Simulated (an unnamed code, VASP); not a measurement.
## ScAl4N: VASP beside the unnamed code

```
Sc Al N
1.0
     0.00000    3.50877    3.50877
     3.50877    0.00000    3.50877
     3.50877    3.50877    0.00000
Sc Al N
1 4 1
Direct
  0.25000 0.25000 0.25000
  0.37538 0.87487 0.87487
  0.87487 0.87487 0.37538
  0.87487 0.37538 0.87487
  0.87487 0.87487 0.87487
  0.50000 0.50000 0.50000
```

Change from the starting cell: species swapped into the LaCeRh4 type (F-43m, No. 216).

Alike in both runs: task relaxation of cell and atoms; functional PBE; k mesh 4 × 4 × 4; occupations gaussian, width 0.1 eV; no spin polarisation.

|  | VASP | unnamed code |
| --- | --- | --- |
| version | VASP 6.6.1 | unnamed code |
| potentials or method | VASP PAW PBE potentials, release 64 (Sc_sv, Al, N), cutoff 600 eV | scalar-relativistic, plane waves, PAW |
| valence electrons in the cell | 28 | 28 |

The unnamed code gave:

* gap on the k mesh at the Fermi level, each at its own relaxed structure (eV): none
* relaxed volume (Å³/atom): 16.94
* relaxed length of the cell vector where the two differ most in proportion (Å): 5.238

Task: Which values does VASP return?

Result: gap on the k mesh at the Fermi level, each at its own relaxed structure (eV): none; relaxed volume (Å³/atom): 16.99; relaxed length of the cell vector where the two differ most in proportion (Å): 5.244.

A gap of «none» marks a metal or a gap that the smearing closes.

The k mesh is coarse, so the values compare programs but aren't converged. Noted on VASP's run: the volume moved by over 15 %; too few bands were computed for a metal, which may touch its energy and stress.

How long it took:

- unnamed code: 38 s of wall time on 1 thread of an AMD EPYC (Zen 3), started by `dft run input.yaml --threads 1 --pin off --max-ram 2560MiB --backend cpu --events-out ev --progress --plain --runs-dir out`.

Each time is that of a single run on a shared host, so it is rough. The unnamed code's time covers its whole relaxation, of 6 steps. The unnamed code was a development build. These times show the scale of the cost.

A closer look at the VASP input:

The output of the VASP run above holds a warning:

```
Your highest band is occupied at some k-points! Unless you are
performing a calculation for an insulator or semiconductor, without
unoccupied bands, you have included TOO FEW BANDS!! Please increase
the parameter NBANDS in file INCAR to ensure that the highest band
is unoccupied at all k-points. It is always recommended to include
a few unoccupied bands to accelerate the convergence of
molecular-dynamics runs (even for insulators or semiconductors),
since the presence of unoccupied bands improves wavefunction
prediction and helps to suppress 'band-crossings'.
```

With 18 bands the highest one wasn't always empty. A run without an empty band can't tell whether further states should be occupied, and if they should, its results are off.

So the calculation was run again with this line in the INCAR, and nothing else changed:

```
NBANDS = 26
```

The warning no longer appears.

|  | first run | second run |
| --- | --- | --- |
| relaxed volume per atom (Å³) | 16.99 | 16.99 |
| relaxed length of the first cell vector (Å) | 5.244 | 5.244 |

Here the values hardly move, which could only be known by checking.

Both runs used VASP 6.6.1, the later one in a build with local bug fixes.
